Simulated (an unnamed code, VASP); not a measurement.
# Cross-check of WSO between VASP and the unnamed code, part 2 of 2

Wanted: the spread between two codes on one cell, functional and k mesh. Of the first pair: The structure shown is the start of the unnamed-code relaxation below; VASP solves that cell, so the two are compared at the walk's first step.

VASP 6.6.1 and the unnamed code.

So far: The structure; the unnamed code: relaxation, PBE; VASP: single point, PBE, start cell, pair 1.

## (4) Differences

Known differences besides the potentials themselves: the unnamed code cuts the interaction across the vacuum, VASP repeats the sheet with a dipole correction (LDIPOL); the data sets hold 26 valence electrons in the unnamed code (on its default PAW (the set named soft_2) files) and 18 in VASP; the cutoff is 420 eV in the unnamed code and 520 eV in VASP. Total energies have different zeros and are not compared.

Forces (eV/Å; atoms numbered as in POSCAR):

```tsv
atom	unnamed code x, y, z	VASP x, y, z
W1	0.000, 0.000, 12.385	0.000, 0.000, 12.518
S2	0.000, 0.000, -8.483	0.000, 0.000, -8.673
O3	0.000, 0.000, -3.902	0.000, 0.000, -3.845
```

The forces differ by 80 meV/Å r.m.s., which is 1.5 % of the r.m.s. force of 5.236 eV/Å (both taken over all components). Where the cell holds vacuum, a pressure given here is an average over it and none of the material.

## (5) the unnamed code: relaxation, PBE

This run makes the geometry at which the two programs are then compared.

The structure compared here is the end of the unnamed-code relaxation.

This is the run of step 2 again, met here at its other cell.

## (6) VASP: single point, PBE, relaxed cell, pair 2

The same cell, functional, mesh and smearing now go to VASP, with its own data sets.

Contents of INCAR:

```
SYSTEM = WSO
PREC = Accurate
ENCUT = 520
EDIFF = 1E-06
NELM = 120
ISMEAR = -1
SIGMA = 0.05
LREAL = .FALSE.
ALGO = Normal
GGA = PE
NBANDS = 15
LASPH = .TRUE.
LORBIT = 11
LWAVE = .FALSE.
LCHARG = .FALSE.
ISIF = 2
LDIPOL = .TRUE.
IDIPOL = 3
DIPOL = 0.5 0.5 0.324
LVHAR = .TRUE.
GGA_COMPAT = .FALSE.
EFERMI = MIDGAP
NELMDL = -8
KPAR = 2
```

Contents of POSCAR:

```
WSO
1.0
    3.0054206144      0.0000000000      0.0000000000
    1.5027103072      2.6027706011      0.0000000000
    0.0000000000      0.0000000000     29.4699852941
W S O
1 1 1
Direct
    0.3333333333      0.3333333333      0.3296899196
    1.0000000000      1.0000000000      0.2742075079
    1.0000000000      1.0000000000      0.3692456103
```

Contents of KPOINTS:

```
Automatic mesh
0
Gamma
9 9 1
0 0 0
```

The projector-augmented-wave data sets are W, S and O (PBE family, release 64).

Started as:

```console
$ mpirun -np 2 vasp_std
```

Numbers of over 12 decimals in the logs are rounded to 6 here.

What it wrote:

```text
[... set-up lines as in an earlier step ...]
 entering main loop
       N       E                     dE             d eps       ncg     rms          rms(c)
DAV:   1     0.162541627144E+03    0.16254E+03   -0.61728E+03   360   0.870E+02
DAV:   2    -0.710800030700E+01   -0.16965E+03   -0.15689E+03   627   0.186E+02
DAV:   3    -0.286666727600E+02   -0.21559E+02   -0.21359E+02   507   0.884E+01
DAV:   4    -0.290621091204E+02   -0.39544E+00   -0.39353E+00   480   0.143E+01
[...]
DAV:  26    -0.259116210468E+02   -0.15873E-05   -0.10687E-07   369   0.233E-03    0.298E-03
DAV:  27    -0.259116223724E+02   -0.13256E-05   -0.84473E-08   397   0.203E-03    0.122E-03
DAV:  28    -0.259116229067E+02   -0.53424E-06   -0.16270E-08   383   0.836E-04
   1 F= -.25911623E+02 E0= -.25911623E+02  d E =-.160050E-07
```

From OUTCAR (step 6):

```text
  Total       -0.1362570     -0.1362570     -0.0780700      0.0000000     -0.0000000      0.0000000
  in kB       -0.9469966     -0.9469966     -0.5425922      0.0000000     -0.0000000      0.0000000
  external PRESSURE =      -0.8121951 kB  Pullay stress =       0.0000000 kB

 POSITION                                       TOTAL-FORCE (eV/Angst)
 -----------------------------------------------------------------------------------
      1.50271      0.86759      9.71596         0.000000      0.000000     -0.126781
      0.00000      0.00000      8.08089        -0.000000     -0.000000      0.066937
      0.00000      0.00000     10.88166         0.000000      0.000000      0.059844
 -----------------------------------------------------------------------------------
    total drift:                               -0.000000     -0.000000     -0.000118

  FREE ENERGIE OF THE ION-ELECTRON SYSTEM (eV)
  ---------------------------------------------------
  free  energy   TOTEN  =       -25.9116229067 eV

  energy  without entropy=      -25.9116228907  energy(sigma->0) =      -25.91162290

[... 1 part as in an earlier step ...]

[... 2 further parts left out ...]
[key lines of the parts left out:]
E-fermi :  -2.7334
```

## (7) Differences

What differs besides the data sets and the points named for the pairs above, as far as they apply: the data sets hold 26 valence electrons in the unnamed code (on its default PAW (the set named soft_2) files) and 18 in VASP. Total energies have different zeros and are not compared.

Compared:

```tsv
quantity	unnamed code	VASP	difference
gap on the k mesh (eV)	1.551	1.512	+0.039
```

Forces (eV/Å; atoms numbered as in POSCAR):

```tsv
atom	unnamed code x, y, z	VASP x, y, z
W1	0.000, 0.000, -0.006	0.000, 0.000, -0.127
S2	0.000, 0.000, 0.007	0.000, 0.000, 0.067
O3	0.000, 0.000, -0.001	0.000, 0.000, 0.060
```

The forces differ by 49 meV/Å r.m.s., where the r.m.s. force is 0.003 eV/Å in the unnamed code and 0.052 eV/Å in VASP: the atoms lie near their places of rest in the unnamed code, so a percentage would say little (all taken over all components). A gap on the mesh is an upper bound, since the band edges may lie between its points; neither run holds spin-orbit coupling, which can move the band edges of a compound of W. Where the cell holds vacuum, a pressure given here is an average over it and none of the material.

## (8) What the set-up changes

Further runs change the set-up of one program: the unnamed code's method, potentials or start, or VASP's data sets, cutoff or form of LDA. The table gives the unnamed code less VASP for each quantity, since a change that brings one quantity closer may part another.

```tsv
run	r.m.s. force difference (meV/Å)	gap on the k mesh (eV)
as above	49	0.039
VASP with the data sets W_sv, S and O	66	0.0035
```

## (9) Summary of results

| Quantity | Value |
| --- | --- |
| r.m.s. force difference (single point, PBE, start cell, pair 1) | 1.5 % of the r.m.s. force |
| r.m.s. force difference (single point, PBE, relaxed cell, pair 2) | 49 meV/Å |

What this shows: The r.m.s. force difference is 49 meV/Å (single point, PBE, relaxed cell, pair 2), beyond the 12 meV/Å picked in this series as the mark of a large difference. The data sets hold unlike numbers of valence electrons (26 in the unnamed code and 18 in VASP), so part of the differences may come from the potentials. Single point, PBE, relaxed cell, pair 2, VASP with the data sets W_sv, S and O: r.m.s. force difference goes from 49 to 66 meV/Å; the difference in gap on the k mesh goes from 0.039 to 0.0035 eV. 1 further pair of this series is not shown here. Such differences can come from data sets, numerical settings and the points named under the comparisons, not from the functional's error against experiment.

[Lines on the potential files, build, host, timing and source positions are cut from VASP's logs without a mark.]

[Logs are printed without paths, hosts, clocks, repeated set-up lines and the standing remarks that a program may print on its own settings, such as how far it seeks lower states.]

[Hosts, paths, dates, database ids (printed as entryN), source tags and the programs' standing remarks are cut or masked in the printed files.]

[VASP runs that did not converge can be left out without a line of their own.]
